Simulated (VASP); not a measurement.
# KMgF3 (Pm-3m) in VASP: a series of runs, part 2 of 2

VASP 6.6.1.

## (3) Relaxation of cell and atoms, LDA

Contents of INCAR:

```
PREC     = Accurate       # precision mode
ENCUT    = 600            # plane-wave cutoff, eV
EDIFF    = 1E-7           # SCF threshold, eV
ISMEAR   = 0              # smearing method
SIGMA    = 0.01           # smearing width, eV
LREAL    = False          # projectors in reciprocal space
LASPH    = True           # aspherical terms in the spheres
NELM     = 120            # most SCF steps
ALGO     = Normal         # electronic algorithm
ISIF     = 3              # what is computed and relaxed
LWAVE    = False          # write WAVECAR
LCHARG   = False          # write CHGCAR
IBRION   = 2              # ionic algorithm
NSW      = 100            # ionic steps
EDIFFG   = -0.02          # ionic threshold
GGA_COMPAT= False        
NELMIN   = 4
```

Contents of KPOINTS:

```
regular mesh
0
Gamma
  6 6 6
```

Contents of POSCAR:

```
KMgF3
1.0
    3.9859000000      0.0000000000      0.0000000000
    0.0000000000      3.9859000000      0.0000000000
    0.0000000000      0.0000000000      3.9859000000
K Mg F
1 1 3
Direct
    0.5000000000      0.5000000000      0.5000000000
    0.0000000000      0.0000000000      0.0000000000
    0.5000000000      0.0000000000      0.0000000000
    0.0000000000      0.5000000000      0.0000000000
    0.0000000000      0.0000000000      0.5000000000
```

Potentials or basis: VASP PAW LDA potentials, release 64 (K_sv, Mg_sv, F).

Launch:

```bash
cat potpaw_LDA.64/K_sv/POTCAR potpaw_LDA.64/Mg_sv/POTCAR potpaw_LDA.64/F/POTCAR > POTCAR
mpirun -np 1 vasp_std > vasp.out
```

OUTCAR:

```text
PREC = Accurate
   ENCUT = 600
   EDIFF = 1E-7
   ISMEAR = 0
   LREAL = False
   LASPH = True
   NELM = 120
   ISIF = 3
   IBRION = 2
   NSW = 100
   EDIFFG = -0.02
   NELMIN = 4

 ion  position               nearest neighbor table
   1  0.500  0.500  0.500-   3 2.82   4 2.82   5 2.82   3 2.82   4 2.82   3 2.82   5 2.82   3 2.82
                             4 2.82   5 2.82   4 2.82   5 2.82
   2  0.000  0.000  0.000-   3 1.99   4 1.99   5 1.99   5 1.99   4 1.99   3 1.99
   3  0.500  0.000  0.000-   2 1.99   2 1.99   1 2.82   1 2.82   1 2.82   1 2.82
   4  0.000  0.500  0.000-   2 1.99   2 1.99   1 2.82   1 2.82   1 2.82   1 2.82
   5  0.000  0.000  0.500-   2 1.99   2 1.99   1 2.82   1 2.82   1 2.82   1 2.82

  LATTYP: Found a simple cubic cell.
 ALAT       =     3.9859000000

  Lattice vectors:

 A1 = (   3.9859000000,   0.0000000000,   0.0000000000)
 A2 = (   0.0000000000,   3.9859000000,   0.0000000000)
 A3 = (   0.0000000000,   0.0000000000,   3.9859000000)

Analysis of symmetry for initial positions (statically):
=====================================================================
 Subroutine PRICEL returns:
 Original cell was already a primitive cell.

 Routine SETGRP: Setting up the symmetry group for a
 simple cubic supercell.

 Subroutine GETGRP returns: Found 48 space group operations
 (whereof 48 operations were pure point group operations)
 out of a pool of 48 trial point group operations.

The static configuration has the point symmetry O_h .

Analysis of symmetry for dynamics (positions and initial velocities):
=====================================================================
 Subroutine PRICEL returns:
 Original cell was already a primitive cell.

 Routine SETGRP: Setting up the symmetry group for a
 simple cubic supercell.

 Subroutine GETGRP returns: Found 48 space group operations
 (whereof 48 operations were pure point group operations)
 out of a pool of 48 trial point group operations.

The dynamic configuration has the point symmetry O_h .

 Subroutine INISYM returns: Found 48 space group operations
[... 123 lines left out ...]
   GGA     = CA    functional components
   LHFCALC =     F    Hartree Fock is set to
   AEXX    =    0.0000 exact exchange contribution
   IVDW    =     0    specifies the selected vdW correction
   LEPSILON=     F    determine dielectric tensor
   LRPA    =     F    only Hartree local field effects (RPA)
 conjugate gradient relaxation of ions
 non-spin polarized calculation
 Gauss-broadening in eV      SIGMA  =   0.01
  energy-cutoff  :      600.00
  volume of cell :       63.33
 maximum number of plane-waves:      2176
 NGX is ok and might be reduce to    32
   NGX = 15   NGY = 15   NGZ = 15

--------------------------------------- Ionic step        1  -------------------------------------------

 number of electron      39.9999970 magnetization

 Free energy of the ion-electron system (eV)
  ---------------------------------------------------
  ext. energy  EPLUGINS =         0.00000000
  ---------------------------------------------------
  free energy    TOTEN  =       -26.84829102 eV

  energy without entropy =      -26.84829102  energy(sigma->0) =      -26.84829102

------------------------ aborting loop because EDIFF is reached ----------------------------------------

  FORCE on cell =-STRESS in cart. coord.  units (eV):
  Direction    XX          YY          ZZ          XY          YZ          ZX
  --------------------------------------------------------------------------------------
  -------------------------------------------------------------------------------------
  Total       -1.7514950     -1.7514950     -1.7514950      0.0000000     -0.0000000      0.0000000
  in kB      -44.3139331    -44.3139331    -44.3139331      0.0000000     -0.0000000      0.0000000
  external PRESSURE =     -44.3139331 kB  Pullay stress =       0.0000000 kB
[... 26 lines left out ...]
--------------------------------------- Ionic step        2  -------------------------------------------

 number of electron      39.9999927 magnetization

 E-fermi :  -1.6187     XC(G=0): -10.7731

 val. band max:       -1.8199117283   @ k =   0.5000   0.5000   0.5000
 cond. band min:       5.5481162079   @ k =   0.0000   0.0000   0.0000
 fundamental gap:      7.3680279362
 Fermi energy:        -1.6187326723

 k-point     1 :       0.0000    0.0000    0.0000
  band No.  band energies     occupation
      1     -71.3417      2.00000
      2     -38.8591      2.00000
      3     -38.8591      2.00000
      4     -38.8591      2.00000
      5     -26.8975      2.00000
      6     -21.6774      2.00000
[... 567 lines left out ...]
--------------------------------------- Ionic step        3  -------------------------------------------

 number of electron      39.9999931 magnetization

 Free energy of the ion-electron system (eV)
  ---------------------------------------------------
  ext. energy  EPLUGINS =         0.00000000
  ---------------------------------------------------
  free energy    TOTEN  =       -26.90087924 eV

  energy without entropy =      -26.90087924  energy(sigma->0) =      -26.90087924

 E-fermi :  -1.5164     XC(G=0): -10.8146

 val. band max:       -1.7773917219   @ k =   0.5000   0.5000   0.5000
 cond. band min:       5.6547686044   @ k =   0.0000   0.0000   0.0000
 fundamental gap:      7.4321603263
 Fermi energy:        -1.5163790974

 k-point     1 :       0.0000    0.0000    0.0000
  band No.  band energies     occupation
      1     -71.2638      2.00000
      2     -38.7820      2.00000
      3     -38.7820      2.00000
      4     -38.7820      2.00000
      5     -26.8416      2.00000
      6     -21.6569      2.00000
[... 561 lines left out ...]
  FREE ENERGIE OF THE ION-ELECTRON SYSTEM (eV)
  ---------------------------------------------------
  free  energy   TOTEN  =       -26.9008792416 eV

  energy  without entropy=      -26.9008792416  energy(sigma->0) =      -26.90087924

 reached required accuracy - stopping structural energy minimisation
```

OSZICAR:

```text
N       E                     dE             d eps       ncg     rms          rms(c)
DAV:   1     0.420698611049E+03    0.42070E+03   -0.25757E+04   976   0.196E+03
[... 26 lines left out ...]
DAV:   2    -0.269035633636E+02    0.22583E-01   -0.98575E-02  1080   0.253E+00    0.434E-01
DAV:   3    -0.269011679364E+02    0.23954E-02   -0.50486E-03  1320   0.698E-01    0.194E-01
DAV:   4    -0.269008454051E+02    0.32253E-03   -0.16698E-03  1528   0.258E-01    0.107E-01
DAV:   5    -0.269008751492E+02   -0.29744E-04   -0.15492E-04  1432   0.125E-01    0.168E-02
DAV:   6    -0.269008788482E+02   -0.36990E-05   -0.47427E-05  1648   0.429E-02    0.791E-03
DAV:   7    -0.269008791830E+02   -0.33480E-06   -0.27436E-06  1192   0.121E-02    0.261E-03
DAV:   8    -0.269008792416E+02   -0.58623E-07   -0.94201E-08   968   0.353E-03
   3 F= -.26900879E+02 E0= -.26900879E+02  d E =-.525882E-01
```

CONTCAR:

```text
KMgF3
   1.00000000000000
     3.9081634797208560    0.0000000000000000    0.0000000000000000
     0.0000000000000000    3.9081634797208560    0.0000000000000000
     0.0000000000000000   -0.0000000000000000    3.9081634797208560
  K               Mg              F
     1     1     3
Direct
     0.5000000000000000    0.5000000000000000    0.5000000000000000
     0.0000000000000000    0.0000000000000000    0.0000000000000000
     0.5000000000000000    0.0000000000000000    0.0000000000000000
     0.0000000000000000    0.5000000000000000    0.0000000000000000
     0.0000000000000000    0.0000000000000000    0.5000000000000000

  0.00000000E+00  0.00000000E+00  0.00000000E+00
  0.00000000E+00  0.00000000E+00  0.00000000E+00
  0.00000000E+00  0.00000000E+00  0.00000000E+00
  0.00000000E+00  0.00000000E+00  0.00000000E+00
  0.00000000E+00  0.00000000E+00  0.00000000E+00
```

It took 48 s on 1 thread of Intel Xeon Platinum 8259CL at 2.50GHz (Skylake/Cascade Lake), shared host; peak memory 0.18 GiB.

What came out:

```
Free energy                           : -26.9009 eV
Relaxed volume                        : 11.94 Å³/atom
Relaxed cell                          : a = 3.908 Å, b = 3.908 Å, c = 3.908 Å, α = 90.00°, β = 90.00°, γ = 90.00°
Space group after relaxing (to 0.1 Å) : Pm-3m (No. 221)
Energy gained by relaxing             : 10.5 meV/atom
Ionic steps                           : 3
Pressure after relaxing               : 0.0 GPa
Band gap on the k mesh                : 7.43 eV (least direct gap 7.75 eV)
```

Step by step:
```
step  energy change (eV)  largest force (eV/Å)  pressure (GPa)  volume (Å³)
   1              0.0000                0.0000           -4.43        63.33
   2             -0.0517                0.0000           -0.67        60.17
   3             -0.0526                0.0000            0.02        59.69
```

Final structure:
```
CELL_PARAMETERS angstrom
3.90816 0.00000 0.00000
0.00000 3.90816 0.00000
0.00000 0.00000 3.90816
ATOMIC_POSITIONS crystal
K 0.50000 0.50000 0.50000
Mg 0.00000 0.00000 0.00000
F 0.50000 0.00000 0.00000
F 0.00000 0.50000 0.00000
F 0.00000 0.00000 0.50000
```

Levels at points of the mesh, in eV from the valence-band top:
| k point | band 17 | band 18 | band 19 | band 20 | band 21 | band 22 | band 23 | band 24 |
| --- | --- | --- | --- | --- | --- | --- | --- | --- |
| (0.00, 0.00, 0.00) | -0.70 | -0.32 | -0.32 | -0.32 | 7.43 | 9.85 | 9.85 | 12.17 |
| (0.50, 0.00, 0.00) | -0.95 | -0.95 | -0.58 | -0.58 | 10.17 | 10.76 | 11.02 | 12.88 |
| (0.50, 0.50, 0.00) | -1.19 | -0.96 | -0.96 | -0.02 | 11.05 | 11.73 | 12.85 | 12.85 |
| (0.50, 0.50, 0.50) | -1.19 | 0.00 | 0.00 | 0.00 | 10.41 | 10.41 | 10.41 | 14.09 |

Caveat: the cutoff is under 1.25 times the usual one of these potentials, so pressure, stress and relaxed cells hold a basis-set (Pulay) error. LDA usually gives volumes a few per cent too small.

Follow-up:

There is a fault in the input of one of the VASP runs behind these results (KMgF3, LDA, 6×6×6 mesh, K_sv Mg_sv). ENCUT = 600 eV leaves little margin over the default cutoff (ENMAX) of the Mg_sv potential. An incomplete basis shows most in the stress, where it acts as a false pressure (Pulay stress), and so also in a relaxed cell. The usual choice for stresses is about 1.3 times the largest ENMAX.

The run was repeated with this line in the INCAR, and nothing else changed:

```
ENCUT = 650
```

|  | first run | second run |
| --- | --- | --- |
| relaxed volume per atom (Å³) | 11.94 | 11.93 |
| relaxed length of the first cell vector (Å) | 3.908 | 3.907 |
| gap on the k mesh (eV) | 7.43 | 7.44 |

Here the values hardly move, which could only be known by checking.

Both runs used VASP 6.6.1, the later one in a build with local bug fixes that don't change this comparison. The second took 49 s on one core of an Intel Xeon 6975P-C, on a shared host.
